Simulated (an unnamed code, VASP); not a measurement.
# Cross-check of WS2 between VASP and the unnamed code, part 2 of 2

Wanted: the spread between two codes on one cell, functional and k mesh. The cell is taken from a series of runs on this material, whose earlier steps may have relaxed, scaled, displaced or heated it; both programs get it as it stands.

VASP 6.6.1 and the unnamed code.

So far: Set-up; the unnamed code: zone-centre phonons, PBEsol.

### Step 3. VASP: zone-centre phonons, PBEsol

Level of this step: PBEsol, no spin polarisation; plane waves and PAW (W, S) (VASP).

The same cell, functional, mesh and smearing now go to VASP, with its own data sets.

Lines of VASP's logs that name or quote its potential files are left out.

The input, INCAR:

```
SYSTEM = WS2
PREC = Accurate
ENCUT = 600
EDIFF = 1E-08
NELM = 120
ISMEAR = 1
SIGMA = 0.2
LREAL = .FALSE.
ALGO = Normal
GGA = PS
NBANDS = 15
LASPH = .TRUE.
LORBIT = 11
LWAVE = .FALSE.
LCHARG = .FALSE.
ISIF = 2
LDIPOL = .TRUE.
IDIPOL = 3
DIPOL = 0.5 0.5 0.339
LVHAR = .TRUE.
IBRION = 8
GGA_COMPAT = .FALSE.
NELMDL = -8
KPAR = 2
```

The input, POSCAR:

```
WS2
1.0
    3.0500110795      0.0000000000      0.0000000000
   -1.5250055397      2.6413870767      0.0000000000
    0.0000000000      0.0000000000     29.5040000000
W S
1 2
Direct
    0.0000000000      0.0000000000      0.3389370933
    0.3333333333      0.6666666667      0.3946648562
    0.6666666667      0.3333333333      0.2832093304
```

The input, KPOINTS:

```
Automatic mesh
0
Gamma
15 15 1
0 0 0
```

PAW data sets: W and S (PBE family, release 64).

Started as:

```console
> mpirun -np 2 vasp_std
```

Numbers of over 12 decimals in the logs are rounded to 6 here.

What it wrote:

```text
[banner, memory and clock lines left out]
running    2 mpi-ranks, on    1 nodes
 distrk:  each k-point on    1 cores,    2 groups
 distr:  one band on    1 cores,    1 groups

 POSCAR found type information on POSCAR W S
 POSCAR found :  2 types and       3 ions
|                                                                             |
|               ----> ADVICE to this user running VASP <----                  |
|                                                                             |
|     You enforced a specific xc type in the INCAR file but a different       |
|     [... a line on the potential file left out ...]
|     I HOPE YOU KNOW WHAT YOU ARE DOING!                                     |
|                                                                             |

 LDA part: xc-table for (Slater+PW92), standard interpolation
 POSCAR, INCAR and KPOINTS ok, starting setup
 FFT: planning ... GRIDC
 FFT: planning ... GRID_SOFT
 FFT: planning ... GRID
 WAVECAR not read
 entering main loop
       N       E                     dE             d eps       ncg     rms          rms(c)
DAV:   1     0.147079509465E+03    0.14708E+03   -0.63274E+03   810   0.960E+02
DAV:   2    -0.733567119314E+01   -0.15442E+03   -0.14423E+03  1407   0.175E+02
DAV:   3    -0.252826563350E+02   -0.17947E+02   -0.17731E+02  1132   0.738E+01
DAV:   4    -0.256555035480E+02   -0.37285E+00   -0.36979E+00  1099   0.131E+01
DAV:   5    -0.256653442771E+02   -0.98407E-02   -0.98376E-02  1180   0.204E+00
DAV:   6    -0.256656521184E+02   -0.30784E-03   -0.30784E-03  1116   0.354E-01
DAV:   7    -0.256656625551E+02   -0.10437E-04   -0.10437E-04  1201   0.632E-02
DAV:   8    -0.256656630748E+02   -0.51974E-06   -0.51972E-06  1117   0.131E-02    0.292E+01
DAV:   9    -0.246666097547E+02    0.99905E+00   -0.32013E+00  1256   0.132E+01    0.132E+01
DAV:  10    -0.246387736417E+02    0.27836E-01   -0.27004E+00  1061   0.123E+01    0.708E+00
DAV:  11    -0.243561750325E+02    0.28260E+00   -0.54972E-01  1032   0.624E+00    0.102E+00
DAV:  12    -0.243587382149E+02   -0.25632E-02   -0.71149E-02  1084   0.180E+00    0.439E-01
DAV:  13    -0.243560454772E+02    0.26927E-02   -0.96708E-03  1055   0.746E-01    0.188E-01
DAV:  14    -0.243559849829E+02    0.60494E-04   -0.80571E-04  1097   0.211E-01    0.832E-02
[...]
DAV:  23    -0.243562109827E+02   -0.63205E-05   -0.13296E-07  1025   0.128E-03    0.949E-04
DAV:  24    -0.243562165452E+02   -0.55625E-05   -0.18085E-07  1009   0.130E-03    0.631E-04
DAV:  25    -0.243562185075E+02   -0.19623E-05   -0.30649E-08   983   0.646E-04    0.270E-04
DAV:  26    -0.243562194938E+02   -0.98631E-06   -0.10837E-08   881   0.450E-04    0.108E-04
DAV:  27    -0.243562199876E+02   -0.49381E-06   -0.72815E-09   860   0.294E-04    0.329E-04
DAV:  28    -0.243562200232E+02   -0.35539E-07    0.40249E-10   909   0.920E-05    0.170E-04
DAV:  29    -0.243562201214E+02   -0.98233E-07   -0.12545E-10   713   0.112E-04    0.825E-05
DAV:  30    -0.243562201270E+02   -0.56239E-08    0.53212E-10   832   0.403E-05
   1 F= -.24356220E+02 E0= -.24356417E+02  d E =0.591279E-03
 Linear response reoptimize wavefunctions to high precision
DAV:   1    -0.243562201342E+02   -0.72164E-08    0.57329E-10   692   0.370E-05
DAV:   2    -0.243562201342E+02    0.50932E-10    0.61806E-10   790   0.196E-05
 Linear response DOF=           4
 Linear response progress:
  Degree of freedom:   1/  4
       N       E                     dE             d eps       ncg     rms          rms(c)
RMM:   1    -0.112452044687E+00   -0.11245E+00   -0.96883E-02  3584   0.184E+00
RMM:   2    -0.109288248508E+00    0.31638E-02   -0.33873E-03  3071   0.380E-01    0.134E-01
RMM:   3    -0.108804546041E+00    0.48370E-03   -0.30804E-04  3105   0.972E-02    0.757E-02
RMM:   4    -0.108646711039E+00    0.15784E-03   -0.29905E-04  3072   0.104E-01    0.115E-02
RMM:   5    -0.108666836107E+00   -0.20125E-04   -0.37846E-06  3395   0.145E-02    0.355E-03
RMM:   6    -0.108672797482E+00   -0.59614E-05   -0.46880E-07  3377   0.335E-03    0.112E-03
RMM:   7    -0.108673638828E+00   -0.84135E-06    0.11016E-07  3469   0.110E-03    0.411E-04
RMM:   8    -0.108673121201E+00    0.51763E-06    0.56752E-09  3487   0.619E-04    0.929E-05
RMM:   9    -0.108672962553E+00    0.15865E-06   -0.62771E-09  3553   0.183E-04    0.518E-05
RMM:  10    -0.108672781985E+00    0.18057E-06   -0.98428E-09  3441   0.744E-05    0.840E-06
RMM:  11    -0.108672788284E+00   -0.62996E-08    0.92976E-09  3656   0.186E-05    0.374E-06
 first order change of Fermi-energy   0.54745E-04
 force on displaced ion       1 direction 1 : -11.105   0.000   0.000
 Linear response progress:
  Degree of freedom:   2/  4
       N       E                     dE             d eps       ncg     rms          rms(c)
RMM:   1    -0.177676314165E+00   -0.17768E+00   -0.13913E-01  1973   0.226E+00
RMM:   2    -0.158117252957E+00    0.19559E-01   -0.82849E-03  1374   0.618E-01    0.338E-01
RMM:   3    -0.153516384586E+00    0.46009E-02   -0.20584E-02  1452   0.513E-01    0.212E-01
[... 3 lines left out ...]
RMM:   7    -0.151452951961E+00   -0.30782E-06   -0.38670E-06  1386   0.105E-02    0.321E-03
RMM:   8    -0.151500221795E+00   -0.47270E-04   -0.26331E-06  1398   0.697E-03    0.278E-03
RMM:   9    -0.151509417630E+00   -0.91958E-05   -0.48169E-07  1375   0.263E-03    0.176E-03
RMM:  10    -0.151525074932E+00   -0.15657E-04   -0.83332E-07  1425   0.298E-03    0.743E-04
RMM:  11    -0.151541471586E+00   -0.16397E-04   -0.52451E-07  1480   0.245E-03    0.461E-04
RMM:  12    -0.151544785778E+00   -0.33142E-05   -0.98964E-08  1533   0.159E-03    0.357E-04
RMM:  13    -0.151545750617E+00   -0.96484E-06   -0.49409E-08  1529   0.145E-03    0.186E-04
RMM:  14    -0.151543192793E+00    0.25578E-05    0.21897E-08  1571   0.784E-04    0.195E-04
RMM:  15    -0.151542805901E+00    0.38689E-06    0.57418E-08  1442   0.253E-04    0.126E-04
RMM:  16    -0.151539917961E+00    0.28879E-05    0.51564E-09  1585   0.339E-04    0.687E-05
RMM:  17    -0.151539671205E+00    0.24676E-06   -0.11300E-07  1455   0.561E-05    0.357E-05
RMM:  18    -0.151538919793E+00    0.75141E-06   -0.33799E-08  1527   0.818E-05    0.881E-06
RMM:  19    -0.151538863868E+00    0.55925E-07   -0.67229E-08  1484   0.206E-05    0.700E-06
RMM:  20    -0.151538862440E+00    0.14275E-08   -0.12183E-08  1480   0.206E-05    0.491E-06
 first order change of Fermi-energy   0.15718E+00
 force on displaced ion       1 direction 3 :   0.000  -0.000 -22.034
 Linear response progress:
  Degree of freedom:   3/  4
       N       E                     dE             d eps       ncg     rms          rms(c)
RMM:   1    -0.900327791967E-01   -0.90033E-01   -0.28839E-03  8124   0.204E+00
RMM:   2    -0.891482090689E-01    0.88457E-03   -0.21631E-03  5570   0.371E-01    0.117E-01
RMM:   3    -0.893746709891E-01   -0.22646E-03   -0.13371E-04  5557   0.700E-02    0.668E-02
RMM:   4    -0.896658512912E-01   -0.29118E-03   -0.82532E-05  5671   0.475E-02    0.124E-02
RMM:   5    -0.896119482560E-01    0.53903E-04   -0.31956E-06  6090   0.115E-02    0.462E-03
RMM:   6    -0.895926103939E-01    0.19338E-04   -0.54585E-08  6094   0.330E-03    0.235E-03
RMM:   7    -0.896006026174E-01   -0.79922E-05    0.83445E-08  6060   0.116E-03    0.721E-04
RMM:   8    -0.896008920744E-01   -0.28946E-06    0.15461E-07  6262   0.332E-04    0.284E-04
RMM:   9    -0.896006307230E-01    0.26135E-06    0.37475E-08  6339   0.779E-05    0.155E-04
RMM:  10    -0.896003023746E-01    0.32835E-06   -0.25953E-08  6125   0.522E-05    0.304E-05
RMM:  11    -0.896003175854E-01   -0.15211E-07   -0.16088E-08  6523   0.150E-05    0.704E-06
RMM:  12    -0.896003206615E-01   -0.30761E-08    0.17291E-08  6187   0.477E-06    0.348E-06
 first order change of Fermi-energy   0.16840E-03
 force on displaced ion       2 direction 1 :  -7.402   0.001   0.001
 Linear response progress:
  Degree of freedom:   4/  4
       N       E                     dE             d eps       ncg     rms          rms(c)
RMM:   1    -0.225221863922E+00   -0.22522E+00   -0.28454E-01  2341   0.267E+00
RMM:   2    -0.160611510502E+00    0.64610E-01   -0.24598E-02  1405   0.919E-01    0.442E-01
RMM:   3    -0.155322856443E+00    0.52887E-02   -0.23691E-02  1516   0.558E-01    0.350E-01
RMM:   4    -0.152348394017E+00    0.29745E-02   -0.27249E-03  1331   0.243E-01    0.188E-01
RMM:   5    -0.152588363147E+00   -0.23997E-03   -0.28406E-04  1341   0.875E-02    0.561E-02
RMM:   6    -0.152825556753E+00   -0.23719E-03   -0.15811E-05  1416   0.209E-02    0.133E-02
RMM:   7    -0.152889903106E+00   -0.64346E-04   -0.38539E-06  1404   0.975E-03    0.690E-03
RMM:   8    -0.152940398885E+00   -0.50496E-04   -0.99653E-07  1398   0.475E-03    0.242E-03
RMM:   9    -0.153001394490E+00   -0.60996E-04   -0.15001E-06  1398   0.471E-03    0.188E-03
RMM:  10    -0.153056405697E+00   -0.55011E-04   -0.13852E-06  1442   0.420E-03    0.126E-03
RMM:  11    -0.153090780846E+00   -0.34375E-04   -0.82527E-07  1495   0.333E-03    0.629E-04
RMM:  12    -0.153089457282E+00    0.13236E-05    0.33056E-07  1479   0.626E-04    0.273E-04
RMM:  13    -0.153093724455E+00   -0.42672E-05   -0.49884E-07  1550   0.157E-03    0.182E-04
RMM:  14    -0.153092260763E+00    0.14637E-05   -0.16574E-06  1539   0.686E-04    0.150E-04
[...]
RMM:  19    -0.153085817252E+00    0.33358E-06    0.10331E-07  1484   0.343E-05    0.371E-06
RMM:  20    -0.153085785151E+00    0.32100E-07    0.24636E-08  1463   0.192E-05    0.288E-06
RMM:  21    -0.153085830592E+00   -0.45440E-07    0.16120E-08  1327   0.546E-06    0.150E-06
RMM:  22    -0.153086001239E+00   -0.17065E-06    0.64638E-09  1384   0.704E-06    0.206E-06
RMM:  23    -0.153086061872E+00   -0.60633E-07    0.10020E-08  1228   0.323E-06    0.135E-06
RMM:  24    -0.153086158942E+00   -0.97070E-07   -0.58985E-10  1336   0.422E-06    0.726E-07
RMM:  25    -0.153086180943E+00   -0.22001E-07   -0.40974E-09  1085   0.246E-06    0.270E-07
RMM:  26    -0.153086189519E+00   -0.85759E-08   -0.13326E-09  1044   0.224E-06    0.897E-08
 first order change of Fermi-energy  -0.76327E+00
 force on displaced ion       2 direction 3 :   0.000  -0.000 -17.923
 Linear response finished
```

Hardware: 2 MPI ranks of Intel Xeon Platinum 8375C at 2.90GHz (Ice Lake), shared host.

OUTCAR, selected parts (step 3):

```text
ion  position               nearest neighbor table
   1  0.000  0.000  0.339-   3 2.41   2 2.41   3 2.41   3 2.41   2 2.41   2 2.41
   2  0.333  0.667  0.395-   1 2.41   1 2.41   1 2.41
   3  0.667  0.333  0.283-   1 2.41   1 2.41   1 2.41

  LATTYP: Found a hexagonal cell.
 ALAT       =     3.0500110795
 C/A-ratio  =     9.6734074831

 Subroutine GETGRP returns: Found 12 space group operations
 (whereof  6 operations were pure point group operations)

The static configuration has the point symmetry C_3v.
 The point group associated with its full space group is D_3d.

 Found     27 irreducible k-points:

   k-points           NKPTS =     27   k-points in BZ     NKDIM =     27   number of bands    NBANDS=     15

   dimension x,y,z NGX =    24 NGY =   24 NGZ =  240
   dimension x,y,z NGXF=    48 NGYF=   48 NGZF=  480

   ENCUT  =  600.0 eV  44.10 Ry    6.64 a.u.   6.09  6.09 58.93*2*pi/ulx,y,z

   NELECT =      18.0000    total number of electrons

 k-points in reciprocal lattice and weights: Automatic mesh
   0.00000000  0.00000000  0.00000000       0.004
   0.06666667  0.00000000  0.00000000       0.027
   0.13333333 -0.00000000  0.00000000       0.027
   0.20000000  0.00000000  0.00000000       0.027
   0.26666667 -0.00000000  0.00000000       0.027
   0.33333333  0.00000000  0.00000000       0.027
   0.40000000  0.00000000  0.00000000       0.027
   0.46666667  0.00000000  0.00000000       0.027
   0.06666667  0.06666667  0.00000000       0.027
[...]
0.33333333  0.26666667  0.00000000       0.053
   0.33333333  0.33333333  0.00000000       0.009

 dipolmoment           0.000000      0.000000     -0.000000 electrons x Angstroem

 average (electrostatic) potential at core
       1 -48.4044       2 -94.6531       3 -94.6531

  Total        1.5596015      1.5596015     -0.0619290      0.0000000      0.0000000     -0.0000000
  in kB       10.5125935     10.5125935     -0.4174363      0.0000000      0.0000000     -0.0000000
  external PRESSURE =       6.8692502 kB  Pullay stress =       0.0000000 kB

  energy-cutoff  :      600.00
  volume of cell :      237.69
      direct lattice vectors                 reciprocal lattice vectors
     3.050011079  0.000000000  0.000000000     0.327867661  0.189294483  0.000000000
    -1.525005540  2.641387077  0.000000000     0.000000000  0.378588965  0.000000000
     0.000000000  0.000000000 29.504000000     0.000000000  0.000000000  0.033893709

 POSITION                                       TOTAL-FORCE (eV/Angst)
 -----------------------------------------------------------------------------------
      0.00000      0.00000     10.00000         0.000000      0.000000      0.000000
     -0.00000      1.76092     11.64419        -0.000000     -0.000000     -0.016504
      1.52501      0.88046      8.35581        -0.000000      0.000000      0.016504
 -----------------------------------------------------------------------------------
    total drift:                               -0.000000      0.000000     -0.000025

 Eigenvectors and eigenvalues of the dynamical matrix
 ----------------------------------------------------

   1 f  =   12.747803 THz    80.096808 2PiTHz  425.220936 cm-1    52.720653 meV
             X         Y         Z           dx          dy          dz
      0.000000  0.000000 10.000000     0.000000    0.000000   -0.431784
     -0.000000  1.760925 11.644192     0.000000   -0.000000    0.637794
      1.525006  0.880462  8.355808    -0.000000    0.000000    0.637794

   2 f  =   11.884217 THz    74.670737 2PiTHz  396.414805 cm-1    49.149150 meV
             X         Y         Z           dx          dy          dz
      0.000000  0.000000 10.000000     0.000000    0.000000   -0.000000
     -0.000000  1.760925 11.644192     0.000000    0.000000    0.707107
      1.525006  0.880462  8.355808    -0.000000   -0.000000   -0.707107

   3 f  =    8.395134 THz    52.748184 2PiTHz  280.031534 cm-1    34.719470 meV
             X         Y         Z           dx          dy          dz
      0.000000  0.000000 10.000000    -0.000000    0.000000   -0.000000
     -0.000000  1.760925 11.644192    -0.352946   -0.612723    0.000000
      1.525006  0.880462  8.355808     0.352946    0.612723   -0.000000

   4 f  =    8.395134 THz    52.748184 2PiTHz  280.031533 cm-1    34.719470 meV
             X         Y         Z           dx          dy          dz
      0.000000  0.000000 10.000000     0.000000   -0.000000    0.000000
     -0.000000  1.760925 11.644192     0.612723   -0.352946   -0.000000
      1.525006  0.880462  8.355808    -0.612723    0.352946    0.000000

   5 f  =    7.557430 THz    47.484732 2PiTHz  252.088723 cm-1    31.255004 meV
             X         Y         Z           dx          dy          dz
      0.000000  0.000000 10.000000    -0.253762   -0.440546   -0.000000
     -0.000000  1.760925 11.644192     0.303923    0.527629    0.000000
      1.525006  0.880462  8.355808     0.303923    0.527629   -0.000000

   6 f  =    7.557430 THz    47.484732 2PiTHz  252.088723 cm-1    31.255004 meV
             X         Y         Z           dx          dy          dz
      0.000000  0.000000 10.000000    -0.440546    0.253762   -0.000000
     -0.000000  1.760925 11.644192     0.527629   -0.303923    0.000000
      1.525006  0.880462  8.355808     0.527629   -0.303923   -0.000000

   7 f/i=    0.001206 THz     0.007575 2PiTHz    0.040216 cm-1     0.004986 meV
             X         Y         Z           dx          dy          dz
      0.000000  0.000000 10.000000     0.259151    0.821197   -0.000000
     -0.000000  1.760925 11.644192     0.108190    0.342831   -0.000000
      1.525006  0.880462  8.355808     0.108190    0.342831   -0.000000

   8 f/i=    0.001206 THz     0.007575 2PiTHz    0.040216 cm-1     0.004986 meV
             X         Y         Z           dx          dy          dz
      0.000000  0.000000 10.000000    -0.821197    0.259151    0.000000
     -0.000000  1.760925 11.644192    -0.342831    0.108190    0.000000
      1.525006  0.880462  8.355808    -0.342831    0.108190    0.000000

   9 f/i=    1.112145 THz     6.987813 2PiTHz   37.097161 cm-1     4.599460 meV
             X         Y         Z           dx          dy          dz
      0.000000  0.000000 10.000000    -0.000000   -0.000000   -0.901977
     -0.000000  1.760925 11.644192    -0.000000   -0.000000   -0.305317
      1.525006  0.880462  8.355808    -0.000000   -0.000000   -0.305317

 ELASTIC MODULI CONTR FROM IONIC RELAXATION (kBar)
 Direction    XX          YY          ZZ          XY          YZ          ZX
 --------------------------------------------------------------------------------
 XX        -186.3213    -78.7730   -297.9264     -0.0000    134.2750      0.0000
 YY         -78.7730   -186.3213   -297.9264     -0.0000   -134.2750     -0.0000
 ZZ        -297.9264   -297.9264   -669.6498     -0.0000      0.0000      0.0000
 XY          -0.0000     -0.0000     -0.0000    -53.7742     -0.0000    127.0122
 YZ         134.2750   -134.2750      0.0000     -0.0000   -335.2868     -0.0000
 ZX           0.0000     -0.0000      0.0000    127.0122     -0.0000   -299.9970
 --------------------------------------------------------------------------------

 vacuum level on the upper side and lower side of the slab         2.549         2.549
```

This run has no spin polarisation, so a moment on W, if there is one, isn't seen. The data set W keeps the semicore shell frozen, which is cheaper and a little less accurate.

### Step 4. Side by side

Known differences besides the potentials themselves: the unnamed code cuts the interaction across the vacuum, VASP repeats the sheet with a dipole correction (LDIPOL); the data sets hold 26 valence electrons in the unnamed code (on its PAW soft_1 files) and 18 in VASP; the cutoff is 420 eV in the unnamed code and 600 eV in VASP; the unnamed code makes its cores anew for this functional, VASP keeps those of its PBE data sets. Total energies have different zeros and are not compared.

The two programs side by side:

```csv
quantity,unnamed code,VASP,difference
frequency 1 of the sorted lists (cm⁻¹),0.0,-37.1,+37.1
```

That frequency is where the two lists differ most. Here are all the zone-centre modes by rising frequency (cm⁻¹; imaginary ones negative). Three are rigid translations and should lie at zero:

```csv
program,modes
unnamed code,"0.0, 0.0, 0.0, 250.2, 250.2, 277.8, 277.8, 385.8, 390.2"
VASP,"-37.1, 0.0, 0.0, 252.1, 252.1, 280.0, 280.0, 396.4, 425.2"
```

Not compared: the zone-centre modes one by one (VASP has an acoustic mode far from zero). Where the cell holds vacuum, a pressure given here is an average over it and none of the material.

### Step 5. What came out

| Quantity | Value |
| --- | --- |
| difference in frequency 1 of the sorted lists (zone-centre phonons, PBEsol) | 37 cm⁻¹ |

What this shows: The difference in frequency 1 of the sorted lists is 37 cm⁻¹ (zone-centre phonons, PBEsol). The data sets hold unlike numbers of valence electrons (26 in the unnamed code and 18 in VASP), so part of the differences may come from the potentials. What causes the difference of the zone-centre phonons, PBEsol pair stays open here. How closely two codes agree says nothing of how well the functional describes the real material.

### Rerun: the dipole correction in a response run

The input of VASP's phonon run in step 3 combines linear response (IBRION = 8) with the dipole correction (LDIPOL). VASP doesn't warn of that, but in this version the combination can spoil the modes that move atoms along the normal. The modes show it: a free slab can be moved in any direction at no cost, so three of them must be zero, yet only two lie within 10 cm⁻¹ of zero.

The rerun leaves the dipole correction out. Changes to INCAR:

```diff
-LDIPOL = .TRUE.
-IDIPOL = 3
-DIPOL = 0.5 0.5 0.339
-LVHAR = .TRUE.
-KPAR = 2
+KPAR = 4
```

KPAR shares the k points among the ranks. The runs side by side:

| run | LDIPOL |
| --- | --- |
| first run | on |
| rerun | off |
| finite displacements | on |

The modes in cm⁻¹, with imaginary ones negative and each column sorted, so that a row need not be the same vibration throughout:

| no. | first run | rerun | finite displacements | unnamed code, unchanged |
| --- | --- | --- | --- | --- |
| 1 | -37.1 | -0.1 | 0.0 | 0.0 |
| 2 | 0.0 | 0.0 | 0.0 | 0.0 |
| 3 | 0.0 | 0.0 | 0.0 | 0.0 |
| 4 | 252.1 | 252.1 | 252.0 | 250.2 |
| 5 | 252.1 | 252.1 | 252.0 | 250.2 |
| 6 | 280.0 | 280.0 | 279.9 | 277.8 |
| 7 | 280.0 | 280.0 | 279.9 | 277.8 |
| 8 | 396.4 | 387.2 | 387.3 | 385.8 |
| 9 | 425.2 | 396.0 | 395.9 | 390.2 |

Finite displacements (IBRION = 6) are an independent check, and do work with the dipole correction. Row by row, the rerun and that check differ by at most 0.1 cm⁻¹. The first run was on 2 MPI ranks of Intel Xeon Platinum 8375C at 2.90GHz (Ice Lake), shared host. The new runs used another build of VASP 6.6.1, on 4 MPI ranks of AMD EPYC (Zen 3) in a virtual machine, shared host.

Row by row, the first run and the rerun differ most at no. 1 (-37.1 against -0.1 cm⁻¹), no. 8 (396.4 against 387.2 cm⁻¹) and no. 9 (425.2 against 396.0 cm⁻¹). Row by row, the rerun and the unnamed code differ by at most 5.8 cm⁻¹. The new values replace the first ones. The other numbers above are still those of the first settings.

[Lines on the potential files, build, host, timing and source positions are cut from VASP's logs without a mark.]

[Logs are printed without paths, hosts, clocks, repeated set-up lines and the standing remarks that a program may print on its own settings, such as how far it seeks lower states.]

[Hosts, paths, dates, database ids (printed as entryN), source tags and the programs' standing remarks are cut or masked in the printed files.]

[VASP runs that did not converge can be left out without a line of their own.]
